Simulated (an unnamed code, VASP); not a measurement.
# Timings for CuCl: PBE, G₀W₀@LDA and more

The system is a crystal of composition CuCl. A run at the G₀W₀@LDA level (4 atoms, 4×4×2 k mesh) took 4.8 min in VASP, with 4 MPI ranks on an Intel Xeon Platinum 8488C (Sapphire Rapids).

Cell: 4 atoms, space group P6_3mc, edges of 3.910, 3.910 and 6.420 Å, angles of 90°, 90° and 120°, 21.25 Å³ per atom. Single points, computed with VASP 6.6.1. Settings: no spin polarisation.

| Method | Basis | k mesh | Gap (eV) | Pressure (GPa) | Largest force (eV/Å) | Wall time | Hardware | Notes |
| --- | --- | --- | --- | --- | --- | --- | --- | --- |
| PBE | PAW (Cl_h, Cu), 900 eV | 6×6×3 | 0.45 | −2.4 | 0.047 | 1.9 min | 1 MPI rank, Intel Xeon 6975P-C (Granite Rapids) | symmetry off; also forces and stress |
| HF | PAW (Cl, Cu), 520 eV | 4×4×2 | 10.91 | 6.3 | 0.166 | 9.3 min | 1 MPI rank, Intel Xeon 6975P-C (Granite Rapids) | also forces and stress |
| HSE06 | PAW (Cl, Cu), 520 eV | 6×6×4 | 2.28 | −2.0 | 0.067 | 45 min | 4 MPI ranks, Intel Xeon 6975P-C (Granite Rapids) | PRECFOCK = Fast; also forces, stress and bands on a path |
| PBE0 | PAW (Cl, Cu), 520 eV | 6×6×4 | 2.98 | −2.1 | 0.066 | 44 min | 4 MPI ranks, Intel Xeon 6975P-C (Granite Rapids) | PRECFOCK = Fast; also forces, stress and bands on a path |
| G₀W₀@LDA | PAW (Cl_GW, Cu_GW), 500 eV | 4×4×2 | 1.61 | – | – | 4.8 min | 4 MPI ranks, Intel Xeon Platinum 8488C (Sapphire Rapids) | 372 bands; screening to 150 eV; PRECFOCK = Fast |

No ratio to PBE is drawn for HSE06, PBE0 or G₀W₀@LDA, since the runs differ in hardware and settings. The 1.61 eV of G₀W₀@LDA is a quasiparticle gap; its starting point has 0.31 eV. The times of HF, HSE06 and PBE0 include a first step with PBE, which took 7.8 s, 7.6 s and 6.2 s. Of the 4.8 min for G₀W₀@LDA, the GW step itself took 3.8 min.

The cell is the same as above. Single points with forces, stress and bands on a path, run with the unnamed code. Settings: no spin polarisation.

| Method | Basis | k mesh | Gap (eV) | Pressure (GPa) | Largest force (eV/Å) | Hardware | Notes |
| --- | --- | --- | --- | --- | --- | --- | --- |
| PBE | PAW, 420 eV | 8×8×4 | 0.44 | −2.4 | 0.044 | 1 thread, Intel Xeon at 2.3 GHz |  |
| r²SCAN | PAW, 500 eV | 8×8×4 | 0.79 | −4.2 | 0.051 | 1 thread, Intel Xeon at 2.3 GHz | also fields on a grid |
| HF | PAW, 420 eV | 4×4×2 | 11.02 | 6.9 | 0.172 | 2 threads, Intel Xeon Platinum 8259CL (Cascade Lake) | also fields on a grid |
| PBE0 | PAW, 420 eV | 6×6×4 | 3.02 | −2.0 | 0.066 | 1 × NVIDIA H100 + 2 threads, AMD EPYC 7R13 (Zen 3) |  |

No ratio to PBE is drawn for r²SCAN or PBE0, since the runs differ in hardware or settings.

The starting cell is the same as above. Relaxations of cell and atoms, computed with the unnamed code. Settings: plane waves to 420 eV with PAW; no spin polarisation.

| Method | k mesh | Relaxed volume (Å³/atom) | Gap (eV) | Hardware | Notes |
| --- | --- | --- | --- | --- | --- |
| PBE | 8×8×4 | 19.95 | 0.56 | 1 thread, Intel Xeon at 2.3 GHz |  |
| HSE06 | 6×6×4 | 20.23 | 2.38 | 1 × NVIDIA H100 + 2 threads, AMD EPYC 7R13 (Zen 3) | also fields on a grid |

Starting cell: 4 atoms, space group P6_3mc, edges of 3.821, 3.821 and 6.313 Å, angles of 90°, 90° and 120°, 19.96 Å³ per atom. Relaxations of cell and atoms, computed with the unnamed code. Settings: a 12×12×4 k mesh; no spin polarisation. Hardware for each run: 2 threads of an Arm Neoverse V1.

| Method | Basis | Relaxed volume (Å³/atom) | Gap (eV) | Notes |
| --- | --- | --- | --- | --- |
| PBEsol | PAW, 420 eV | 18.49 | 0.60 | also fields on a grid |
| r²SCAN | PAW, 500 eV | 19.22 | 1.01 |  |

Each step of the G₀W₀@LDA run was launched with `mpirun -np 4 vasp_std > vasp.out`.

Times are wall-clock times, each measured once on a shared host, where other jobs can slow it. Gaps are read on the k mesh, which can miss the band edges. Results belong to these settings; their convergence is not shown here.

A second look at the settings:

The output of one of the VASP runs behind these results (CuCl, GW on LDA, 4×4×2 mesh) holds a warning:

```
Automatic setting of frequency mesh for GW failed. Frequency mesh
properly not suitable for determining QP energies. Consider
increasing number of kpoints.
```

The frequency grid, with NOMEGA = 50 and OMEGAMAX left to VASP, is too coarse for a Kohn–Sham gap of 0.31 eV. The warning speaks of k-points, but it appears when OMEGAMAX/NOMEGA is more than about half the Kohn–Sham gap, and a denser frequency grid ends it on the same k mesh.

The run was repeated with these lines in the INCAR, and nothing else changed:

```
NOMEGA = 208
OMEGAMAX = 30
```

The warning no longer appears. A third run, with NOMEGA = 320, tests whether that is enough.

|  | first run | second run | third run |
| --- | --- | --- | --- |
| quasiparticle gap (eV) | 1.61 | 1.36 | 1.30 |

The coarse grid made the gap 0.25 eV wider than the second run's. Refining further moves it by only 0.06 eV, so about 1.30 eV is the value to keep from these settings. The k mesh, the bands and the response cutoff are unchanged, so this says nothing about their convergence.

All runs used VASP 6.6.1, the later ones in a build with local bug fixes that don't change this comparison. The second took 31 min on one core of an Intel Xeon Platinum 8375C, on a shared host.

Launch command of one of the unnamed-code runs: `dft run input.yaml --threads 1 --pin off --max-ram 3584MiB --backend cpu --events-out ev --progress --plain --runs-dir out`
